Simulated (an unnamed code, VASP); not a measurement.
# Cross-check of SnTe2 between VASP and the unnamed code, part 2 of 2

Wanted: the spread between two codes on one cell, functional and k mesh. The cell is taken from a series of runs on this material, whose earlier steps may have relaxed, scaled, displaced or heated it; both programs get it as it stands.

VASP 6.6.1 and the unnamed code.

So far: The structure; VASP: zone-centre phonons, PBE.

### 3. The unnamed code: zone-centre phonons, PBE

Level of this step: the unnamed code beside VASP: Kohn-Sham DFT, plane waves, PBE (unnamed code).

The unnamed code runs on its PAW soft_1 files.

The same cell, functional, mesh and smearing now go to the unnamed code, which takes its cutoff from its data sets.

Input file input.yaml:

```yaml
crystal:
  lattice:
    - [3.8782260957, 0.0, 0.0]
    - [-1.9391130478, 3.2927865887, 0.0]
    - [0.0, 0.0, 32.41096548]
  atoms:
    - { symbol: Sn, position: [0.3306952606, 0.6613905212, 0.3085375537] }
    - { symbol: Te, position: [0.667985703, 0.3359714061, 0.3743006078] }
    - { symbol: Te, position: [0.667985703, 0.3359714061, 0.2427744995] }
  periodic: [true, true, false]
kpoints:
  mp_grid: { grid: [12, 12, 1] }
hamiltonian:
  xc: pbe
  pseudopotentials: { kind: paw, paw: { folder: soft_1 } }
scf:
  occupations: { method: methfessel_paxton, width: 0.2 }
output:
  eigenvalues: true
phonons:
  method: dfpt
```

Launch:

```
dft run input.yaml --threads 4 --pin off --max-ram 16384MiB --backend cpu --events-out ev --progress --plain --runs-dir out
```

Numbers of over 12 decimals in the logs are rounded to 6 here.

What it wrote:

```text
Warning: crystal.symmetry: narrowed to the stabiliser of the run's FFT grids — unitary ops 4 → 2. A phonons.method: dfpt run fills in the rows of the dynamical matrix that it does not solve by its symmetry operations, which is exact only for operations that map its FFT grids onto themselves: filled in by any other, the frequencies could depend on the order in which like atoms are typed, or, by more than the grids' own error, on where the crystal sits among the grids' points. Excluded: 2 operations. The run can therefore solve more perturbations, solve them on more k-points, or both, and cost more. [rest of the remark cut]
Engine: dft, aarch64-unknown-linux-gnu
Pseudopotentials: kind: paw
Pseudopotential: Sn, paw, valence charge 14, recommended cutoff 420 eV (normal), soft_1/Sn.paw
Pseudopotential: Te, paw, valence charge 16, recommended cutoff 420 eV (normal), soft_1/Te.paw
Functional definition: PBE
  parameter kappa = 0.804
  parameter beta = 0.066725
  exchange = pbe_x(kappa = kappa, mu = beta*pi^2/3)
  correlation = pbe_c(beta = beta)
Crystal: 3 atoms, lattice volume = 413.894 Å³
Basis set: ecut = 420 eV, 8121 PW (Γ), exchange–correlation on 54×54×450 points (8 copies of the dense FFT grid, shifted against one another)
Bands: 28, of which v1, the nominal top of the filled ones, is band 23 counted from 1 (22 counted from 0)
Symmetry: 4 space group operations
k-points: 43 of 144 (irreducible under 2 space group operations, time reversal used)
Non-local potential: Sn, projectors of the file, l = 0: 2, l = 1: 2, l = 2: 2, l = 3: 1
Non-local potential: Te, projectors of the file, l = 0: 2, l = 1: 2, l = 2: 2, l = 3: 1
PAW form: soft (Blöchl's): semilocal exchange-correlation on the pseudo side does not see the compensation charge
PAW one-centre angular grid: Sn, 590 points (default); XC on 64 Gauss nodes
PAW one-centre angular grid: Te, 590 points (default); XC on 64 Gauss nodes
Initial density: superposition of atomic densities (neutral atoms: chi_scale 0, normalization atom)
Initial wavefunctions: pseudopotential atomic-orbital guess
Functional: x = pbe(κ = 0.804, μ = 0.219515), c = pbe(β = 0.066725)
iter 1 solved again at ethr=4.71e-4 eV; its pass at ethr=3.10e-3 eV (dr2=2.17e-1 eV) is discarded
SCF iter   1: F=—  HF=-19984.115405 eV  |F-HF|=—  |Δ(HF+E_count)|=         —  Δρ=6.12e-3  dr2=2.21e-1  ethr=4.71e-4  ⟨swp⟩=2.0  Hψ=10148  notcnv=0
preconditioner: auto → LDOS  [metal: Δε(μ)=0.014 eV  Ē_g=8.024 eV  σ=0.200 eV  W_gap=0.06  n_scr=30 (ndim 8)  ℏωp=7.3 eV  f_vac=0.736  D(μ)=2.55/eV (n_scr^D=10)  β→1.0]
SCF iter   2: F=—  HF=-19984.064707 eV  |F-HF|=—  |Δ(HF+E_count)|=   5.07e-2  S|Δr|=    0.00e0  Δρ=2.15e-3  dr2=2.36e-2  ethr=4.71e-4  ⟨swp⟩=3.3  Hψ=2505  notcnv=0
SCF iter   3: F=—  HF=-19984.069750 eV  |F-HF|=—  |Δ(HF+E_count)|=   5.04e-3  S|Δr|=    0.00e0  Δρ=1.16e-3  dr2=1.22e-2  ethr=5.13e-5  ⟨swp⟩=2.9  Hψ=2683  notcnv=0
SCF iter   4: F=—  HF=-19984.066243 eV  |F-HF|=—  |Δ(HF+E_count)|=   3.51e-3  S|Δr|=    0.00e0  Δρ=1.73e-4  dr2=8.71e-5  ethr=2.65e-5  ⟨swp⟩=3.1  Hψ=2534  notcnv=0  defer=7
SCF iter   5: F=—  HF=-19984.066338 eV  |F-HF|=—  |Δ(HF+E_count)|=   9.43e-5  S|Δr|=    0.00e0  Δρ=4.44e-5  dr2=1.43e-5  ethr=1.89e-7  ⟨swp⟩=3.5  Hψ=2694  notcnv=0  defer=7
SCF iter   6: F=—  HF=-19984.066339 eV  |F-HF|=—  |Δ(HF+E_count)|=   1.79e-6  S|Δr|=    0.00e0  Δρ=1.33e-5  dr2=8.51e-7  ethr=3.11e-8  ⟨swp⟩=3.5  Hψ=2495  notcnv=0  defer=7
SCF iter   7: F=—  HF=-19984.066332 eV  |F-HF|=—  |Δ(HF+E_count)|=   7.72e-6  S|Δr|=    0.00e0  Δρ=2.99e-6  dr2=2.99e-8  ethr=1.85e-9  ⟨swp⟩=3.5  Hψ=2632  notcnv=0  defer=6
SCF iter   8: F=—  HF=-19984.066332 eV  |F-HF|=—  |Δ(HF+E_count)|=   9.31e-8  S|Δr|=    0.00e0  Δρ=5.81e-7  dr2=1.28e-9  ethr=6.50e-11  ⟨swp⟩=4.0  Hψ=2826  notcnv=0  defer=6
SCF iter   9: F=—  HF=-19984.066332 eV  |F-HF|=—  |Δ(HF+E_count)|=   1.14e-8  S|Δr|=    0.00e0  Δρ=1.92e-7  dr2=1.40e-10  ethr=2.78e-12  ⟨swp⟩=3.3  Hψ=2264  notcnv=0  defer=6
SCF iter  10: F=—  HF=-19984.066332 eV  |F-HF|=—  |Δ(HF+E_count)|=  4.26e-10  S|Δr|=    0.00e0  Δρ=6.41e-8  dr2=1.69e-11  ethr=1.00e-12  ⟨swp⟩=2.1  Hψ=1538  notcnv=0  defer=6
SCF iter  11: F=-19984.066332 eV  HF=-19984.066332 eV  |F-HF|=5.09e-11  |Δ(HF+E_count)|=  9.17e-10  S|Δr|=    0.00e0  Δρ=1.70e-8  dr2=1.33e-12  ethr=1.00e-12  ⟨swp⟩=15.5  Hψ=8531  notcnv=0
SCF 1 converged in 11 iterations: F = -19984.066332 eV  dr2 = 1.33e-12
  greatest PAW one-centre occupation: 0.998 electrons in one spin orbital (limit 2), on the Te atom at site 1 (counted from 0), in its partial waves of l = 2
DFPT response loops at Γ: preconditioner auto → none (partly filled bands, converged f_vac=0.739); β = 0.50; Broyden in place of MSR1
SCF converged after 11 iterations
Stability not checked: this state was not tested for a lower state beside it, because cold or Methfessel-Paxton smearing, or corrected tetrahedra, fill the levels in a way that the test cannot read (fill_not_monotonic; see scf.lower_state_search)
Free energy (F): -19984.066332 eV
Harris-Foulkes:  -19984.066332 eV  (|F-HF|=5.09e-11)
Internal energy: -19984.066069 eV  (E = F + TS)
E sigma→0 (E₀):  -19984.066266 eV
Entropy (-TS):   -0.000262 eV (-0.087 meV/atom)
Fermi energy:    -5.142753 eV
--- Per-component energies (eV) ---
  E_band       = -1250.977451
  E_kinetic    = 508.779766
  E_local      = -93863.208692  (includes V_loc(G=0)·N_el)
  E_nonlocal   = 275.078910
  E_hartree    = 46610.326557
  E_xc         = -369.301019
  E_vxc        = -281.860237  (∫ρ·V_xc dr)
  E_paw        = -13708.954826  (= ΣΔE_a)
  E_vpaw       = -1110.420859  (= ΣTr[D̂ρ^β])
  E_aug_tail   = 0.000468  (compensation charges beyond the density's cutoff)
  E_ewald      = 40563.212765
  E_smearing   = -0.000262  (= −TS)
  E_closure    = -0.000000  (closes the sum)
  Σ components = -19984.066332   (vs F -19984.066332, Δ=0.00e0)
--- Band table (eV; the first three rows and the last of 43) ---
  k-point 0: bands = [... 19 lower, -4.6351, -4.4684, -4.4577, -4.1096, -3.9889, -1.1536 (-1.1537°), -1.0878 (-1.0878°), -0.9772, ... 1 higher]
  k-point 1: bands = [... 19 lower, -5.3705, -4.8149, -4.5550, -4.2150, -4.0201, -1.4402 (-1.4402°), -0.9922 (-0.9921°), -0.8874, ... 1 higher]
  k-point 2: bands = [... 19 lower, -6.5458, -5.6551, -5.2283, -4.4789, -3.9995, -2.1812, -0.8834 (-0.8833°), -0.5779, ... 1 higher]
  k-point 42: bands = [... 19 lower, -8.2254, -8.1082, -6.7434, -5.9457, -5.1939, -3.2994, -1.1575, -1.0271, ... 1 higher]
  ° read free of the cell's end (the report's vacuum.weakly_bound_levels)
--- Phonons (Γ-DFPT): 9 representative perturbations + reference, on 43 of 144 k-points (Σ response iterations 34) ---
  ASR residual: 2.541e-4 → 0.000e0 eV/Å²; symmetrization residual: 8.988e-5 eV/Å²
  The last average, over the group as it would stand without the narrowing to the FFT grids, took up to 2.673e-5 eV/Å² of the zone centre's force constants
  ASR residual per site (eV/Å²): 2.54e-4 2.86e-5 7.43e-5
  Γ frequencies (cm⁻¹): 0.00 0.00 0.00 50.36 52.26 82.60 83.01 90.50 98.44
  non-analytic LO–TO correction: not included (Born effective charges unavailable; polar crystals: no LO–TO splitting at Γ)
```

Wall time 2.5 min (4 threads of Arm Neoverse V1, shared host); peak memory 1.9 GiB.

In the SCF lines HF is the Harris–Foulkes energy and dr2 the Hartree energy of the density residual, in eV; the loop may stop once dr2 is under the threshold and the program's other checks hold. Hψ counts applications of the Hamiltonian.

### 4. Differences

Known differences besides the potentials themselves: the unnamed code cuts the interaction across the vacuum, VASP repeats the sheet with a dipole correction (LDIPOL); the data sets hold 46 valence electrons in the unnamed code (on its PAW soft_1 files) and 26 in VASP; the cutoff is 420 eV in the unnamed code and 500 eV in VASP. Total energies have different zeros and are not compared.

Compared:

| quantity | unnamed code | VASP | difference |
| --- | --- | --- | --- |
| frequency 1 of the sorted lists (cm⁻¹) | 0.0 | -63.1 | +63.1 |

That frequency is where the two lists differ most. Here are all the zone-centre modes by rising frequency (cm⁻¹; imaginary ones negative). Three are rigid translations and should lie at zero:

| program | modes |
| --- | --- |
| unnamed code | 0.0, 0.0, 0.0, 50.4, 52.3, 82.6, 83.0, 90.5, 98.4 |
| VASP | -63.1, -0.8, -0.1, 50.5, 52.4, 81.7, 82.9, 90.3, 91.4 |

Not compared: the zone-centre modes one by one (VASP has an acoustic mode far from zero). Where the cell holds vacuum, a pressure given here is an average over it and none of the material.

### 5. Summary of results

| Item | Value |
| --- | --- |
| difference in frequency 1 of the sorted lists (zone-centre phonons, PBE) | 63 cm⁻¹ |

**Reading.** The difference in frequency 1 of the sorted lists is 63 cm⁻¹ (zone-centre phonons, PBE). The data sets hold unlike numbers of valence electrons (46 in the unnamed code and 26 in VASP), so part of the differences may come from the potentials. What causes the difference of the zone-centre phonons, PBE pair stays open here. Such differences can come from data sets, numerical settings and the points named under the comparisons, not from the functional's error against experiment.

### Going back: the dipole correction in a response run

The input and log of the run discussed here aren't shown above.

The input of VASP's phonon run of SnTe2 at PBE combines linear response (IBRION = 8) with the dipole correction (LDIPOL). VASP doesn't warn of that, but in this version the combination can spoil the modes that move atoms along the normal. The modes show it: a free slab can be moved in any direction at no cost, so three of them must be zero, yet only two lie within 10 cm⁻¹ of zero.

The rerun leaves the dipole correction out. Changes to INCAR:

```diff
-LDIPOL = .TRUE.
-IDIPOL = 3
-DIPOL = 0.5 0.5 0.309
-LVHAR = .TRUE.
-KPAR = 2
+KPAR = 8
```

KPAR shares the k points among the ranks. Before and after:

| run | LDIPOL |
| --- | --- |
| first run | on |
| rerun | off |
| finite displacements | on |

The modes in cm⁻¹, with imaginary ones negative and each column sorted, so that a row need not be the same vibration throughout:

| no. | first run | rerun | finite displacements | unnamed code, unchanged |
| --- | --- | --- | --- | --- |
| 1 | -63.1 | -0.7 | -0.6 | 0.0 |
| 2 | -0.8 | -0.1 | -0.2 | 0.0 |
| 3 | -0.1 | -0.1 | -0.1 | 0.0 |
| 4 | 50.5 | 50.5 | 50.4 | 50.4 |
| 5 | 52.4 | 52.4 | 52.3 | 52.3 |
| 6 | 81.7 | 81.7 | 82.0 | 82.6 |
| 7 | 82.9 | 82.9 | 82.8 | 83.0 |
| 8 | 90.3 | 90.3 | 90.4 | 90.5 |
| 9 | 91.4 | 99.2 | 99.0 | 98.4 |

Finite displacements (IBRION = 6) are an independent check, and do work with the dipole correction. Row by row, the rerun and that check differ by at most 0.3 cm⁻¹. The first run was on 2 MPI ranks of Intel Xeon Platinum 8488C (Sapphire Rapids), shared host. The new runs used another build of VASP 6.6.1, on 8 MPI ranks of AMD EPYC (Zen 3) in a virtual machine, shared host.

Row by row, the first run and the rerun differ most at no. 1 (-63.1 against -0.7 cm⁻¹) and no. 9 (91.4 against 99.2 cm⁻¹). Row by row, the rerun and the unnamed code differ by at most 1.0 cm⁻¹. These values supersede the first ones. Other numbers and conclusions above still rest on the first settings, and may be off too.

[Lines on the potential files, build, host, timing and source positions are cut from VASP's logs without a mark.]

[Logs are printed without paths, hosts, clocks, repeated set-up lines and the standing remarks that a program may print on its own settings, such as how far it seeks lower states.]

[Hosts, paths, dates, database ids (printed as entryN), source tags and the programs' standing remarks are cut or masked in the printed files.]

[VASP runs that did not converge can be left out without a line of their own.]
